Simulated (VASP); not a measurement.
## CsPbCl3: a GW gap and what it depends on

Aim: test the GW correction to the gap of CsPbCl3. The starting structure is a measured crystal structure from the Crystallography Open Database. Cell and atoms stay as given.

Calculated with VASP 6.6.1; GW on LDA orbitals, with plane waves and PAW data sets made for GW.

### 1. The structure

The structure is cubic, space group Pm-3m (No. 221). The conventional cell has a = 5.605 Å, b = 5.605 Å, c = 5.605 Å, α = 90.00°, β = 90.00°, γ = 90.00°. Nearest to Pb lie 6 Cl at 2.80 Å. Nearest to Cs lie 12 Cl at 3.96 Å. Nearest to Cl lie 2 Pb at 2.80 Å and 4 Cs at 3.96 Å. Farther neighbours and most contacts between anions are not listed.

### 2. G0W0 (response cutoff 100 eV, 2×2×2 mesh)

It reads the orbitals and their derivatives (WAVECAR and WAVEDER) of a run with the empty bands, which follows a ground-state run; neither is shown.

Contents of INCAR:

```
SYSTEM = CsPbCl3
PREC = Accurate
ENCUT = 300
ISMEAR = 0
SIGMA = 0.01
LREAL = .FALSE.
GGA = CA
NBANDS = 400
ALGO = EVGW0
NELMGW = 1
ENCUTGW = 100
NOMEGA = 40
PRECFOCK = Fast
NBANDSGW = 32
LWAVE = .FALSE.
LCHARG = .FALSE.
```

Contents of POSCAR:

```
CsPbCl3
1.0
    5.6050000000      0.0000000000      0.0000000000
    0.0000000000      5.6050000000      0.0000000000
    0.0000000000      0.0000000000      5.6050000000
Pb Cs Cl
1 1 3
Direct
    0.5000000000      0.5000000000      0.5000000000
    0.0000000000      0.0000000000      0.0000000000
    0.5000000000      0.5000000000      0.0000000000
    0.5000000000      0.0000000000      0.5000000000
    0.0000000000      0.5000000000      0.5000000000
```

Contents of KPOINTS:

```
Automatic mesh
0
Gamma
2 2 2
0 0 0
```

PAW data sets: Pb_d_GW, Cs_sv_GW and Cl_GW (LDA family, release 64).

Launch:

```console
$ mpirun -np 8 vasp_std
```

Output:

```text
[banner, memory and clock lines left out]
running    8 mpi-ranks, on    1 nodes
 distrk:  each k-point on    8 cores,    1 groups
 distr:  one band on    1 cores,    8 groups

 POSCAR found type information on POSCAR PbCsCl
 POSCAR found :  3 types and       5 ions
|                                                                             |
|           W    W    AA    RRRRR   N    N  II  N    N   GGGG   !!!           |
|           W    W   A  A   R    R  NN   N  II  NN   N  G    G  !!!           |
|           W    W  A    A  R    R  N N  N  II  N N  N  G       !!!           |
|           W WW W  AAAAAA  RRRRR   N  N N  II  N  N N  G  GGG   !            |
|           WW  WW  A    A  R   R   N   NN  II  N   NN  G    G                |
|           W    W  A    A  R    R  N    N  II  N    N   GGGG   !!!           |
|                                                                             |
|     For optimal performance we recommend to set                             |
|       NCORE = 2 up to number-of-cores-per-socket                            |
|     NCORE specifies how many cores store one orbital (NPAR=cpu/NCORE).      |
|     This setting can greatly improve the performance of VASP for DFT.       |
|     The default, NCORE=1 might be grossly inefficient on modern             |
|     multi-core architectures or massively parallel machines. Do your [...]  |
|     Unfortunately you need to use the default for GW and RPA                |
|     calculations (for HF NCORE is supported but not extensively tested      |
|     yet).                                                                   |
|                                                                             |

|                                                                             |
|           W    W    AA    RRRRR   N    N  II  N    N   GGGG   !!!           |
|           W    W   A  A   R    R  NN   N  II  NN   N  G    G  !!!           |
|           W    W  A    A  R    R  N N  N  II  N N  N  G       !!!           |
|           W WW W  AAAAAA  RRRRR   N  N N  II  N  N N  G  GGG   !            |
|           WW  WW  A    A  R   R   N   NN  II  N   NN  G    G                |
|           W    W  A    A  R    R  N    N  II  N    N   GGGG   !!!           |
|                                                                             |
|     The default for ENCUTGWSOFT is different in this version of VASP.       |
|     please manually set ENCUTGWSOFT =100 in the INCAR file.                 |
|                                                                             |

 LDA part: xc-table for (Slater(with rela. corr.)+CA(PZ))
 , standard interpolation
 found WAVECAR, reading the header
 POSCAR, INCAR and KPOINTS ok, starting setup
 FFT: planning ... GRIDC
 FFT: planning ... GRID_SOFT
 FFT: planning ... GRID
 reading WAVECAR
 the WAVECAR file was read successfully
 initial charge from wavefunction
 available memory per node:     66.69 GB, setting MAXMEM to     68290

 The Fermi energy was updated, please check that it is located mid-gap
 values below the HOMO (VB) or above the LUMO (CB) will cause erroneous energies
 E-fermi :   2.0455

 calculate exact exchange contribution
 the WAVEDER file was read successfully
|                                                                             |
|           W    W    AA    RRRRR   N    N  II  N    N   GGGG   !!!           |
|           W    W   A  A   R    R  NN   N  II  NN   N  G    G  !!!           |
|           W    W  A    A  R    R  N N  N  II  N N  N  G       !!!           |
|           W WW W  AAAAAA  RRRRR   N  N N  II  N  N N  G  GGG   !            |
|           WW  WW  A    A  R   R   N   NN  II  N   NN  G    G                |
|           W    W  A    A  R    R  N    N  II  N    N   GGGG   !!!           |
|                                                                             |
|     Automatic setting of frequency mesh for GW failed. Frequency mesh       |
|     properly not suitable for determining QP energies. Consider             |
|     increasing number of kpoints.                                           |
|                                                                             |

energies w=
    0.000    0.000    2.364    0.000    4.716    0.000    7.043    0.000
    9.336    0.000   11.589    0.000   13.796    0.000   15.956    0.000
   18.071    0.000   20.143    0.000   22.178    0.000   24.181    0.000
[... 4 lines left out ...]
   66.005    0.000   70.464    0.000   75.570    0.000   81.508    0.000
   88.532    0.000   97.007    0.000  107.472    0.000  120.754    0.000
  138.195    0.000  162.122    0.000  196.942    0.000  252.150    0.000
 responsefunction array rank=     432
 LDA part: xc-table for (Slater(with rela. corr.)+CA(PZ))
 , standard interpolation

 min. memory requirement per mpi rank    219.5 MB, per node   1756.2 MB

 allocating   5 responsefunctions rank=   432
 shmem allocating  40 responsefunctions rank=   432
 response function shared by NCSHMEM nodes    1
 Doing            5  frequencies on each core in blocks of           40
NQ=   1    0.0000    0.0000    0.0000,
|.........|.........|.........|.........|.........|.........|.........|.........
 performed        241000 updates of chi_q(r,r)
[... 10 lines left out ...]
|.........|.........|.........|.........|.........|.........|.........|.........
 performed       1168000 updates of chi_q(r,r)
 total number of BLAS operations       1509.80 Gflops
 resolving degeneracies of screened two electron integrals

 calculate QP shifts <psi_nk| G(iteration)W_0 |psi_nk>: iteration 1
 entering main loop
```

It took 27 s on 8 MPI ranks of Intel Xeon Platinum 8488C (Sapphire Rapids), shared host; peak memory 2.4 GiB; 3.5 min of CPU time.

Lines that name or quote the potential files are left out of all logs, and their timing lines are given in words.

OUTCAR, selected parts (step 2):

```text
ion  position               nearest neighbor table
   1  0.500  0.500  0.500-
   2  0.000  0.000  0.000-
   3  0.500  0.500  0.000-
   4  0.500  0.000  0.500-
   5  0.000  0.500  0.500-
[... 25 lines left out ...]
     0.000000000  0.000000000  5.605000000     0.000000000  0.000000000  0.178412132

 k-points in reciprocal lattice and weights: Automatic mesh
   0.00000000  0.00000000  0.00000000       0.125
   0.50000000  0.00000000  0.00000000       0.375
   0.50000000  0.50000000  0.00000000       0.375
   0.50000000  0.50000000  0.50000000       0.125

 E-fermi :   2.0455

 QP shifts <psi_nk| G(iteration)W_0 |psi_nk>: iteration 1
 for sc-GW calculations column KS-energies equals QP-energies in previous step
 and V_xc(KS)=  KS-energies - (<T + V_ion + V_H > + <T+V_H+V_ion>^1  + <V_x>^1)
 k-point   1 :       0.0000    0.0000    0.0000
  band No.  KS-energies  QP-energies   sigma(KS)   V_xc(KS)     V^pw_x(r,r')   Z            occupation Imag(sigma)
    ...
     20      -1.3521      -3.0857     -15.8650     -13.7659     -18.1907       0.8259       2.0000       0.8554
     21      -1.2364      -2.8824     -16.0763     -14.0819     -18.3638       0.8253       2.0000       0.8382
     22      -1.2364      -2.8824     -16.0763     -14.0819     -18.3638       0.8253       2.0000       0.8382
     23      -1.2364      -2.8824     -16.0763     -14.0819     -18.3638       0.8253       2.0000       0.8382
     24       4.1924       5.4184      -5.6601      -7.0467      -2.7463       0.8842       0.0000      -0.6126
     25       5.2365       6.5434      -5.5608      -7.0354      -2.7312       0.8863       0.0000      -0.6138
     26       5.2365       6.5434      -5.5608      -7.0354      -2.7312       0.8863       0.0000      -0.6138
     27       6.1837       7.5979      -6.3655      -7.9703      -3.3775       0.8813       0.0000      -0.6402
    ...

 k-point   2 :       0.5000    0.0000    0.0000
  band No.  KS-energies  QP-energies   sigma(KS)   V_xc(KS)     V^pw_x(r,r')   Z            occupation Imag(sigma)
    ...
     20      -1.4584      -3.2321     -15.7328     -13.5906     -18.0453       0.8280       2.0000       0.8548
     21      -1.3567      -3.0473     -15.8564     -13.8108     -18.1537       0.8265       2.0000       0.8477
     22      -1.3567      -3.0473     -15.8564     -13.8108     -18.1537       0.8265       2.0000       0.8477
     23      -0.4321      -2.0462     -16.3649     -14.4217     -18.0595       0.8307       2.0000       0.6928
     24       3.9956       5.1154      -9.8061     -11.1027      -6.9034       0.8636       0.0000      -0.6297
     25       5.6067       6.9772      -6.3003      -7.8560      -3.3684       0.8809       0.0000      -0.6408
     26       6.1964       7.6567      -6.3603      -8.0165      -3.4968       0.8817       0.0000      -0.6408
     27       6.3454       7.7859      -9.6999     -11.3666      -6.6388       0.8643       0.0000      -0.7220
    ...

 k-point   3 :       0.5000    0.5000    0.0000
  band No.  KS-energies  QP-energies   sigma(KS)   V_xc(KS)     V^pw_x(r,r')   Z            occupation Imag(sigma)
    ...
     20      -1.5557      -3.3446     -15.5269     -13.3707     -17.8306       0.8297       2.0000       0.8593
     21      -1.4599      -3.2240     -16.5146     -14.3762     -18.7956       0.8250       2.0000       0.8302
     22      -0.9117      -2.5549     -16.2719     -14.2755     -18.5527       0.8231       2.0000       0.8240
     23       0.4236      -1.0745     -16.3309     -14.5305     -17.6682       0.8321       2.0000       0.6076
     24       3.4707       4.5445      -9.2868     -10.5272      -6.4116       0.8657       0.0000      -0.6076
     25       3.4707       4.5445      -9.2868     -10.5272      -6.4116       0.8657       0.0000      -0.6076
     26       5.9277       7.2768      -9.7645     -11.3261      -6.7487       0.8639       0.0000      -0.6964
     27       6.3918       7.9635      -6.4059      -8.1902      -3.3797       0.8809       0.0000      -0.6612
    ...

 k-point   4 :       0.5000    0.5000    0.5000
  band No.  KS-energies  QP-energies   sigma(KS)   V_xc(KS)     V^pw_x(r,r')   Z            occupation Imag(sigma)
    ...
     20      -0.8996      -2.5429     -16.3023     -14.3046     -18.5876       0.8226       2.0000       0.8246
     21      -0.8996      -2.5429     -16.3023     -14.3046     -18.5876       0.8226       2.0000       0.8246
     22      -0.8996      -2.5429     -16.3023     -14.3046     -18.5876       0.8226       2.0000       0.8246
     23       1.2341      -0.1650     -16.4192     -14.7431     -17.4843       0.8347       2.0000       0.5442
     24       2.8569       3.9019      -8.6049      -9.8084      -5.7506       0.8682       0.0000      -0.5906
     25       2.8569       3.9019      -8.6049      -9.8084      -5.7506       0.8682       0.0000      -0.5906
     26       2.8569       3.9019      -8.6049      -9.8084      -5.7506       0.8682       0.0000      -0.5906
     27       5.9842       7.4102      -5.7001      -7.3126      -2.6788       0.8843       0.0000      -0.6391
    ...
```

G0W0 (response cutoff 100 eV, 2×2×2 mesh): the quasiparticle gap on this mesh is 4.067 eV, +2.444 eV from the LDA gap on the same points, with 400 bands.

### 3. G0W0 (response cutoff 160 eV, 2×2×2 mesh)

It reads the orbitals and their derivatives (WAVECAR and WAVEDER) of a run with the empty bands, which follows a ground-state run; neither is shown.

INCAR: that of step 2 with these lines changed.

```diff
@@ -7,6 +7,6 @@
 GGA = CA
-NBANDS = 400
+NBANDS = 816
 ALGO = EVGW0
 NELMGW = 1
-ENCUTGW = 100
+ENCUTGW = 160
 NOMEGA = 40
```

POSCAR is that of step 2.

KPOINTS is that of step 2.

Launch:

```console
$ mpirun -np 8 vasp_std
```

Output:

```text
[banner, memory and clock lines left out]
running    8 mpi-ranks, on    1 nodes
[...]
[... a notice as in an earlier step ...]

|                                                                             |
|           W    W    AA    RRRRR   N    N  II  N    N   GGGG   !!!           |
|           W    W   A  A   R    R  NN   N  II  NN   N  G    G  !!!           |
|           W    W  A    A  R    R  N N  N  II  N N  N  G       !!!           |
|           W WW W  AAAAAA  RRRRR   N  N N  II  N  N N  G  GGG   !            |
|           WW  WW  A    A  R   R   N   NN  II  N   NN  G    G                |
|           W    W  A    A  R    R  N    N  II  N    N   GGGG   !!!           |
|                                                                             |
|     The default for ENCUTGWSOFT is different in this version of VASP.       |
|     please manually set ENCUTGWSOFT =160 in the INCAR file.                 |
|                                                                             |

[...]
min. memory requirement per mpi rank    607.7 MB, per node   4861.7 MB

 allocating   5 responsefunctions rank=   840
 shmem allocating  40 responsefunctions rank=   840
 response function shared by NCSHMEM nodes    1
 Doing            5  frequencies on each core in blocks of           40
NQ=   1    0.0000    0.0000    0.0000,
|.........|.........|.........|.........|.........|.........|.........|.........
 performed        500000 updates of chi_q(r,r)
[... 10 lines left out ...]
|.........|.........|.........|.........|.........|.........|.........|.........
 performed       2418000 updates of chi_q(r,r)
 total number of BLAS operations      12690.27 Gflops
 resolving degeneracies of screened two electron integrals

 calculate QP shifts <psi_nk| G(iteration)W_0 |psi_nk>: iteration 1
 entering main loop
[key lines of the parts left out:]
E-fermi :   2.0455
```

Run time: 91 s. Hardware: 8 MPI ranks; peak memory 5.6 GiB.

OUTCAR, selected parts (step 3):

```text
 QP shifts <psi_nk| G(iteration)W_0 |psi_nk>: iteration 1
 for sc-GW calculations column KS-energies equals QP-energies in previous step
 and V_xc(KS)=  KS-energies - (<T + V_ion + V_H > + <T+V_H+V_ion>^1  + <V_x>^1)
 k-point   1 :       0.0000    0.0000    0.0000
  band No.  KS-energies  QP-energies   sigma(KS)   V_xc(KS)     V^pw_x(r,r')   Z            occupation Imag(sigma)
    ...
     20      -1.3521      -3.2967     -16.1281     -13.7659     -18.1907       0.8232       2.0000       0.8500
     21      -1.2364      -3.1037     -16.3526     -14.0819     -18.3638       0.8223       2.0000       0.8326
     22      -1.2364      -3.1037     -16.3526     -14.0819     -18.3638       0.8223       2.0000       0.8326
     23      -1.2364      -3.1037     -16.3526     -14.0819     -18.3638       0.8223       2.0000       0.8326
     24       4.1924       5.3571      -5.7290      -7.0467      -2.7463       0.8839       0.0000      -0.6137
     25       5.2365       6.4794      -5.6328      -7.0354      -2.7312       0.8862       0.0000      -0.6151
     26       5.2365       6.4794      -5.6328      -7.0354      -2.7312       0.8862       0.0000      -0.6151
     27       6.1837       7.5132      -6.4600      -7.9703      -3.3775       0.8804       0.0000      -0.6418
    ...

[... 1 part as in an earlier step ...]

[... 2 further parts left out ...]
[key lines of the parts left out:]
E-fermi :   2.0455
```

G0W0 (response cutoff 160 eV, 2×2×2 mesh): the quasiparticle gap on this mesh is 4.194 eV, +2.572 eV from the LDA gap on the same points, with 816 bands.

### 4. GW0 with iterated eigenvalues (response cutoff 160 eV, 2×2×2 mesh)

It reads the orbitals and their derivatives (WAVECAR and WAVEDER) of a run with the empty bands, which follows a ground-state run; neither is shown.

INCAR: that of step 3 with these lines changed.

```diff
@@ -9,3 +9,3 @@
 ALGO = EVGW0
-NELMGW = 1
+NELMGW = 4
 ENCUTGW = 160
```

POSCAR is that of step 3.

KPOINTS is that of step 3.

Launch:

```console
$ mpirun -np 8 vasp_std
```

Output:

```text
[banner, memory and clock lines left out]
running    8 mpi-ranks, on    1 nodes
[...]
|                                                                             |
|           W    W    AA    RRRRR   N    N  II  N    N   GGGG   !!!           |
|           W    W   A  A   R    R  NN   N  II  NN   N  G    G  !!!           |
|           W    W  A    A  R    R  N N  N  II  N N  N  G       !!!           |
|           W WW W  AAAAAA  RRRRR   N  N N  II  N  N N  G  GGG   !            |
|           WW  WW  A    A  R   R   N   NN  II  N   NN  G    G                |
|           W    W  A    A  R    R  N    N  II  N    N   GGGG   !!!           |
|                                                                             |
|     For optimal performance we recommend to set                             |
|       NCORE = 2 up to number-of-cores-per-socket                            |
|     NCORE specifies how many cores store one orbital (NPAR=cpu/NCORE).      |
[...]
performed       2418000 updates of chi_q(r,r)
 total number of BLAS operations      12690.27 Gflops
 resolving degeneracies of screened two electron integrals

 calculate QP shifts <psi_nk| G(iteration)W_0 |psi_nk>: iteration 1
 allocating   5 responsefunctions rank=   840
 shmem allocating  40 responsefunctions rank=   840
 response function shared by NCSHMEM nodes    1
 Doing            5  frequencies on each core in blocks of           40
NQ=   1    0.0000    0.0000    0.0000,
 ERROR in DETERMINE_SLOT_INTER_WEIGHT: the frequency range is not sufficient
   319.249616439943        319.1001
 ERROR in DETERMINE_SLOT_INTER_WEIGHT: the frequency range is not sufficient
   319.249616439943        319.1001
 ERROR in DETERMINE_SLOT_INTER_WEIGHT: the frequency range is not sufficient
   319.220680215428        319.1001
 ERROR in DETERMINE_SLOT_INTER_WEIGHT: the frequency range is not sufficient
   319.220680215428        319.1001
 ERROR in DETERMINE_SLOT_INTER_WEIGHT: the frequency range is not sufficient
   319.249616439943        319.1001
 ERROR in DETERMINE_SLOT_INTER_WEIGHT: the frequency range is not sufficient
   319.728171186081        319.1001
Abort(1) on node <host> (rank 5 in comm 0): application called MPI_Abort(MPI_COMM_WORLD, 1) - process 5
[key lines of the parts left out:]
E-fermi :   2.0455
```

Run time: 2.5 min. Hardware: 8 MPI ranks.

VASP stopped with this message: “ERROR in DETERMINE_SLOT_INTER_WEIGHT: the frequency range is not sufficient”.

### A fault in the set-up: too few frequencies

One thing was left open. The log of the run of step 2 says:

```text
|     Automatic setting of frequency mesh for GW failed. Frequency mesh       |
|     properly not suitable for determining QP energies. Consider             |
|     increasing number of kpoints.                                           |
```

The input set NOMEGA = 40 and nothing else about the grid, which reaches 252 eV with a spacing of 2.25 eV near 10 eV. Its first step, 2.36 eV, is too large beside a starting gap of 1.62 eV. The warning suggests more k points, but the grid itself can be refined on the same mesh. A coarse grid also brings a wide broadening, because the default CSHIFT goes as OMEGAMAX/NOMEGA, and that shifts the quasiparticle levels.

The rerun takes more frequencies, sets the end of the grid's dense part (OMEGAMAX), and fixes CSHIFT so that grid and broadening can be tested one at a time. After a fresh ground state and empty bands, the GW step runs with these changes:

```diff
-NOMEGA = 40
+NOMEGA = 384
+MAXMEM = 1400
+OMEGAMAX = 30
+CSHIFT = 0.2
```

MAXMEM only caps each rank's memory. Started by `mpirun -np 16 vasp_std`, it gives these band edges in OUTCAR:

```text
 k-point   4 :       0.5000    0.5000    0.5000
  band No.  KS-energies  QP-energies   sigma(KS)   V_xc(KS)     V^pw_x(r,r')   Z            occupation Imag(sigma)
    ...
     23       1.2341       0.4185     -15.8459     -14.7432     -17.4843       0.7397       2.0000       0.0443
     24       2.8569       3.2518      -9.2898      -9.8084      -5.7506       0.7614       0.0000      -0.0514
```

One finer run alone wouldn't show convergence, so it is part of a series:

| run | NOMEGA | OMEGAMAX (eV) | CSHIFT (eV) | spacing near 10 eV (eV) | grid warning | gap (eV) | wall time |
| --- | --- | --- | --- | --- | --- | --- | --- |
| first run | 40 | default | default | 2.25 | yes | 4.067 | 27 s |
| the same again | 40 | default | default | 2.25 | yes | 4.067 | 27 s |
| test | 192 | 30 | 0.4 | 0.30 | no | 2.868 | 58 s |
| test | 192 | 30 | 0.2 | 0.30 | no | 2.834 | 59 s |
| rerun | 384 | 30 | 0.2 | 0.15 | no | 2.833 | 98 s |
| test | 384 | 30 | 0.1 | 0.15 | no | 2.817 | 93 s |

Doubling the grid from 192 to 384 points moves the gap by 1 meV, and the warning is gone. Halving the broadening from 0.4 to 0.2 eV moves it by 34 meV, and halving it again by 17 meV. The rerun is thus converged in the frequency integration to about 0.04 eV. The first run was on 8 MPI ranks of Intel Xeon Platinum 8488C (Sapphire Rapids), shared host. The new runs used another build of VASP 6.6.1, on 16 MPI ranks of AMD EPYC (Zen 4) in a virtual machine, shared host.

Each of these GW runs was repeated in this way:

| run | first gap (eV) | rerun (eV) | change (eV) | NOMEGA | last doubling (eV) | wall time, on various hosts |
| --- | --- | --- | --- | --- | --- | --- |
| G0W0 on LDA, 400 bands, ENCUTGW 100 eV (step 2) | 4.067 | 2.833 | -1.234 | 40 → 384 | -0.001 | 27 s (8 ranks) → 98 s (16 ranks) |
| G0W0 on LDA, 816 bands, ENCUTGW 160 eV (step 3) | 4.194 | 2.963 | -1.231 | 40 → 384 | -0.003 | 91 s (8 ranks) → 6.9 min (24 ranks) |

The coarse grids put every gap about 1.23 eV too high. The reruns' values replace them. Differences between these gaps change by up to 0.003 eV. Any other number above that rests on the quasiparticle levels is still that of the coarse grid. Convergence in the bands, the response cutoff and the k mesh is a separate matter, which this test doesn't settle.

(Part 1 of 2 ends here.)

[Lines on the potential files, build, host, timing and source positions are cut from VASP's logs without a mark.]

[Logs are printed without paths, hosts, clocks, repeated set-up lines and the standing remarks that a program may print on its own settings, such as how far it seeks lower states.]

[Hosts, paths, dates, database ids (printed as entryN), source tags and the programs' standing remarks are cut or masked in the printed files.]
